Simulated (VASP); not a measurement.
# GW on NiO, part 4 of 9

Wanted: how far GW moves the Kohn-Sham levels of NiO. The cell is of the rock-salt type, one of the forms listed for this formula. The start is a cell from a database of measured crystal structures.

VASP 6.6.1, plane waves and PAW; the level of theory is named at each step.

Still holding for the runs below: The cell holds one magnetic atom, so no antiferromagnetic order fits into it.

So far. Step 2 (Ground state): The cell has a gap of 0.711 eV on mesh and path and a pressure of -22.4 GPa, which holds the misfit of the given cell and coordinates with this functional, and any error of cutoff, mesh and data sets. Step 3 (Empty bands, functional LDA, Hubbard Ni: shell: d, U: 4): WAVECAR now holds 100 bands for 16 electrons. Its independent-particle dielectric tensor has xx, yy, zz = 7.2, 7.2, 7.2 on this mesh, which isn't tested for convergence in mesh or bands and lacks local fields.

**4. evGW0 (continued)**

Level of this step: evGW0 on LDA+U, spin-polarised from a ferromagnetic start (one magnetic atom a cell); plane waves and PAW (Ni_GW, O_GW) (VASP).

From OUTCAR (step 4):

```text
The static configuration has the point symmetry O_h .

 Found     29 irreducible k-points:

   k-points           NKPTS =     29   k-points in BZ     NKDIM =    512   number of bands    NBANDS=    100

   NELECT =      16.0000    total number of electrons

 E-fermi :   4.2366

 QP shifts <psi_nk| G(iteration)W_0 |psi_nk>: iteration 1
 for sc-GW calculations column KS-energies equals QP-energies in previous step
 and V_xc(KS)=  KS-energies - (<T + V_ion + V_H > + <T+V_H+V_ion>^1  + <V_x>^1)
 spin component 1
 k-point   1 :       0.0000    0.0000    0.0000
  band No.  KS-energies  QP-energies   sigma(KS)   V_xc(KS)     V^pw_x(r,r')   Z            occupation Imag(sigma)
    ...
      6      -0.3263       0.1267     -19.8426     -20.5721     -28.5220       0.6210       1.0000       0.4149
      7       1.9253       1.5040     -20.8419     -20.2486     -25.9180       0.7102       1.0000       0.2062
      8       1.9253       1.5040     -20.8419     -20.2486     -25.9180       0.7102       1.0000       0.2062
      9       1.9253       1.5040     -20.8419     -20.2486     -25.9180       0.7102       1.0000       0.2062
     10       6.3589       7.0927     -13.4414     -14.3628      -9.3910       0.7964       0.0000      -0.0669
     11      21.3164      24.9143     -12.2922     -16.8009      -6.6776       0.7980       0.0000      -0.4495
     12      21.3164      24.9143     -12.2922     -16.8009      -6.6776       0.7980       0.0000      -0.4495
     13      21.3164      24.9143     -12.2922     -16.8009      -6.6776       0.7980       0.0000      -0.4495
    ...

 k-point   2 :       0.1250    0.0000    0.0000
  band No.  KS-energies  QP-energies   sigma(KS)   V_xc(KS)     V^pw_x(r,r')   Z            occupation Imag(sigma)
    ...
      6      -0.2798       0.1674     -19.9273     -20.6449     -28.6011       0.6232       1.0000       0.4116
      7       1.3187       1.0414     -20.0772     -19.6818     -25.5798       0.7013       1.0000       0.2353
      8       2.3266       2.0378     -21.1915     -20.7863     -26.6252       0.7129       1.0000       0.1999
      9       2.3266       2.0378     -21.1915     -20.7863     -26.6252       0.7129       1.0000       0.1999
     10       7.3638       8.1699     -14.3397     -15.3665     -10.4259       0.7851       0.0000      -0.0712
     11      18.6659      20.8528     -11.5112     -14.2892      -5.9595       0.7872       0.0000      -0.3282
     12      21.2047      24.3569     -12.1209     -16.0729      -6.3482       0.7976       0.0000      -0.4596
     13      21.2047      24.3569     -12.1209     -16.0729      -6.3482       0.7976       0.0000      -0.4596
    ...

 k-point   3 :       0.2500    0.0000    0.0000
  band No.  KS-energies  QP-energies   sigma(KS)   V_xc(KS)     V^pw_x(r,r')   Z            occupation Imag(sigma)
    ...
      6      -0.0733       0.3677     -20.2274     -20.9320     -28.9487       0.6259       1.0000       0.3893
      7       1.0147       1.0534     -20.2260     -20.2837     -27.1348       0.6694       1.0000       0.2670
      8       3.0695       2.9543     -21.7558     -21.5947     -27.5301       0.7149       1.0000       0.1851
      9       3.0695       2.9543     -21.7558     -21.5947     -27.5301       0.7149       1.0000       0.1851
     10       9.0372       9.9556     -14.4135     -15.5932     -10.1704       0.7785       0.0000      -0.0942
     11      16.1888      17.8625     -12.3438     -14.5130      -6.8863       0.7716       0.0000      -0.2605
     12      20.1650      22.0471     -11.4967     -13.8808      -5.4963       0.7894       0.0000      -0.4072
     13      20.1650      22.0471     -11.4967     -13.8808      -5.4963       0.7894       0.0000      -0.4072
    ...

 k-point   4 :       0.3750    0.0000    0.0000
  band No.  KS-energies  QP-energies   sigma(KS)   V_xc(KS)     V^pw_x(r,r')   Z            occupation Imag(sigma)
    ...
      6       0.1612       0.5924     -20.5378     -21.2256     -29.2874       0.6270       1.0000       0.3612
      7       1.1633       1.3108     -20.6468     -20.8691     -28.1243       0.6634       1.0000       0.2617
      8       3.6618       3.6758     -22.1844     -22.2038     -28.1096       0.7192       1.0000       0.1742
      9       3.6618       3.6758     -22.1844     -22.2038     -28.1096       0.7192       1.0000       0.1742
     10      10.0730      10.9217     -12.6362     -13.7139      -8.0429       0.7875       0.0000      -0.1069
     11      14.8329      16.3231     -14.4180     -16.3977      -8.7982       0.7527       0.0000      -0.2813
     12      18.9415      20.1344     -10.9720     -12.4829      -4.9883       0.7896       0.0000      -0.3285
     13      18.9415      20.1344     -10.9720     -12.4829      -4.9883       0.7896       0.0000      -0.3285
    ...

 k-point   5 :       0.5000    0.0000    0.0000
  band No.  KS-energies  QP-energies   sigma(KS)   V_xc(KS)     V^pw_x(r,r')   Z            occupation Imag(sigma)
    ...
      6       0.2615       0.6911     -20.6672     -21.3500     -29.4266       0.6291       1.0000       0.3496
      7       1.2749       1.4513     -20.8752     -21.1398     -28.5187       0.6668       1.0000       0.2576
      8       3.8810       3.9515     -22.3471     -22.4448     -28.3196       0.7219       1.0000       0.1709
      9       3.8810       3.9515     -22.3471     -22.4448     -28.3196       0.7219       1.0000       0.1709
     10      10.2512      10.9847     -11.2229     -12.1421      -6.5105       0.7979       0.0000      -0.1050
     11      14.5659      16.0892     -15.8748     -17.9272     -10.1015       0.7422       0.0000      -0.3113
     12      18.4634      19.4346     -10.7611     -11.9904      -4.7942       0.7900       0.0000      -0.2996
     13      18.4634      19.4346     -10.7611     -11.9904      -4.7942       0.7900       0.0000      -0.2996
    ...

 QP shifts <psi_nk| G(iteration)W_0 |psi_nk>: iteration 2
 spin component 1
 k-point   1 :       0.0000    0.0000    0.0000
  band No. old QP-enery  QP-energies   sigma(KS)   T+V_ion+V_H  V^pw_x(r,r')   Z            occupation Imag(sigma)
    ...
      6       0.1267       0.2534     -19.9153      20.2458     -28.5220       0.6218       1.0000       0.3789
      7       1.5040       1.5110     -20.6600      22.1740     -25.9180       0.7060       1.0000       0.2317
      8       1.5040       1.5110     -20.6600      22.1740     -25.9180       0.7060       1.0000       0.2317
      9       1.5040       1.5110     -20.6600      22.1740     -25.9180       0.7060       1.0000       0.2317
     10       7.0927       7.2564     -13.4246      20.7217      -9.3910       0.8007       0.0000      -0.0678
     11      24.9143      25.5004     -12.4864      38.1174      -6.6776       0.8179       0.0000      -0.6411
     12      24.9143      25.5004     -12.4864      38.1174      -6.6776       0.8179       0.0000      -0.6411
     13      24.9143      25.5004     -12.4864      38.1174      -6.6776       0.8179       0.0000      -0.6411
    ...

 QP shifts <psi_nk| G(iteration)W_0 |psi_nk>: iteration 3
 spin component 1
 k-point   1 :       0.0000    0.0000    0.0000
  band No. old QP-enery  QP-energies   sigma(KS)   T+V_ion+V_H  V^pw_x(r,r')   Z            occupation Imag(sigma)
    ...
      6       0.2534       0.2950     -19.9255      20.2458     -28.5220       0.6219       1.0000       0.3740
      7       1.5110       1.5303     -20.6356      22.1740     -25.9180       0.7051       1.0000       0.2351
      8       1.5110       1.5303     -20.6356      22.1740     -25.9180       0.7051       1.0000       0.2351
      9       1.5110       1.5303     -20.6356      22.1740     -25.9180       0.7051       1.0000       0.2351
     10       7.2564       7.2930     -13.4197      20.7217      -9.3910       0.8021       0.0000      -0.0671
     11      25.5004      25.5870     -12.5109      38.1174      -6.6776       0.8159       0.0000      -0.6600
     12      25.5004      25.5870     -12.5109      38.1174      -6.6776       0.8159       0.0000      -0.6600
     13      25.5004      25.5870     -12.5109      38.1174      -6.6776       0.8159       0.0000      -0.6600
    ...

 QP shifts <psi_nk| G(iteration)W_0 |psi_nk>: iteration 4
 spin component 1
 k-point   1 :       0.0000    0.0000    0.0000
  band No. old QP-enery  QP-energies   sigma(KS)   T+V_ion+V_H  V^pw_x(r,r')   Z            occupation Imag(sigma)
    ...
      6       0.2950       0.3090     -19.9283      20.2458     -28.5220       0.6220       1.0000       0.3729
      7       1.5303       1.5379     -20.6329      22.1740     -25.9180       0.7051       1.0000       0.2354
      8       1.5303       1.5379     -20.6329      22.1740     -25.9180       0.7051       1.0000       0.2354
      9       1.5303       1.5379     -20.6329      22.1740     -25.9180       0.7051       1.0000       0.2354
     10       7.2930       7.3012     -13.4184      20.7217      -9.3910       0.8020       0.0000      -0.0672
     11      25.5870      25.6012     -12.5130      38.1174      -6.6776       0.8160       0.0000      -0.6612
     12      25.5870      25.6012     -12.5130      38.1174      -6.6776       0.8160       0.0000      -0.6612
     13      25.5870      25.6012     -12.5130      38.1174      -6.6776       0.8160       0.0000      -0.6612
    ...

[... 7 parts as in an earlier step ...]

[... 24 further parts left out ...]
```

This step gave:

| Property | Result |
| --- | --- |
| quasiparticle gap on the mesh | 2.655 eV |
| smallest direct quasiparticle gap on the mesh | 3.661 eV |
| gap of the starting orbitals on the mesh | 0.7111 eV |

QP gap by iteration, by row:

```csv
iteration,gap (eV),direct gap (eV)
1,2.159,3.115
2,2.516,3.505
3,2.622,3.623
4,2.655,3.66
```

GW takes the gap from 0.711 to 2.655 eV. The last pass still moved it by +34 meV. The value holds for 100 bands, ENCUTGW = 180 eV and this mesh, and isn't shown to be converged in them.

Measured cost of this study's runs, whether or not they are used above (VASP, NiO, 2 atoms, k-mesh 8×8×8, cutoff 440 eV), all on 4 MPI ranks of Intel Xeon 6975P-C (Granite Rapids), shared host:

| run | level | bands | screening cutoff | wall time |
| --- | --- | --- | --- | --- |
| SCF and bands | LDA+U, spin-polarised | – | – | 8 s |
| empty bands | LDA+U, spin-polarised | – | – | 4.2 s |
| ALGO = EVGW0 | LDA+U, spin-polarised | 100 | 180 eV | 25 min |
| ALGO = EVGW | LDA+U, spin-polarised | 100 | 180 eV | 24 min |
| ALGO = QPGW0 | LDA+U, spin-polarised | 100 | 180 eV | 84 min |
| SCF | LDA, spin-polarised | – | – | 3.4 s |
| SCF | HSE06, spin-polarised | – | – | 9.8 min |
| empty bands | HSE06, spin-polarised | – | – | 25 min |
| G0W0 | HSE06, spin-polarised | 100 | 180 eV | 6.9 min |

Each time is that of one step. Some steps read the files of earlier runs, which need not all be listed here.

**Correction: the frequency grid was too coarse**

VASP gave no warning about it, but the frequency grid of the run of evGW0 on LDA+U for NiO with 100 bands and a gap of 2.655 eV is coarse. NOMEGA = 48 has to cover frequencies up to 226 eV, and near 10 eV its points are 0.66 eV apart. Unless CSHIFT is set, fewer frequencies also mean a wider broadening of the response, and a wide broadening shifts the quasiparticle levels.

The cure is more frequencies, with the end of the grid's dense part (OMEGAMAX) set by hand. CSHIFT is fixed as well, or the broadening would change with every grid. After a fresh ground state and empty bands, the GW step runs with these changes:

```diff
-NOMEGA = 48
+NOMEGA = 384
+MAXMEM = 1400
+OMEGAMAX = 30
+CSHIFT = 0.2
```

MAXMEM only caps each rank's memory. One finer run alone wouldn't show convergence, so it is part of a series:

| run | NOMEGA | OMEGAMAX (eV) | CSHIFT (eV) | spacing near 10 eV (eV) | gap (eV) | wall time |
| --- | --- | --- | --- | --- | --- | --- |
| first run | 48 | default | default | 0.66 | 2.655 | 25 min |
| the same again | 48 | default | default | 0.66 | 2.655 | 33 min |
| test | 192 | 30 | 0.4 | 0.30 | 2.642 | 40 min |
| test | 192 | 30 | 0.2 | 0.30 | 2.589 | 49 min |
| rerun | 384 | 30 | 0.2 | 0.15 | 2.593 | 41 min |
| test | 384 | 30 | 0.1 | 0.15 | 2.574 | 34 min |

Doubling the grid from 192 to 384 points moves the gap by 4 meV. Halving the broadening from 0.4 to 0.2 eV moves it by 53 meV, and halving it again by 19 meV. The first run was on 4 MPI ranks of Intel Xeon 6975P-C (Granite Rapids), shared host. The new runs used another build of VASP 6.6.1, on 10 MPI ranks of AMD EPYC (Zen 4) in a virtual machine, shared host.

The gap goes from 2.655 to 2.593 eV. Any other number above that rests on the quasiparticle levels is still that of the coarse grid. Convergence in the bands, the response cutoff and the k mesh is a separate matter, which this test doesn't settle.

The last of its 4 passes still moves the gap by 0.03 eV, so it hasn't reached self-consistency.

[end of part 4 of 9]

[Lines on the potential files, build, host, timing and source positions are cut from VASP's logs without a mark.]

[Logs are printed without paths, hosts, clocks, repeated set-up lines and the standing remarks that a program may print on its own settings, such as how far it seeks lower states.]

[Hosts, paths, dates, database ids (printed as entryN), source tags and the programs' standing remarks are cut or masked in the printed files.]

[Pressures printed for these runs are not shown converged in the cutoff: they can be off by several GPa and have the wrong sign.]

[In band tables of VASP the shares of atoms and orbitals are scaled to a sum of 1 inside the atoms' spheres.]
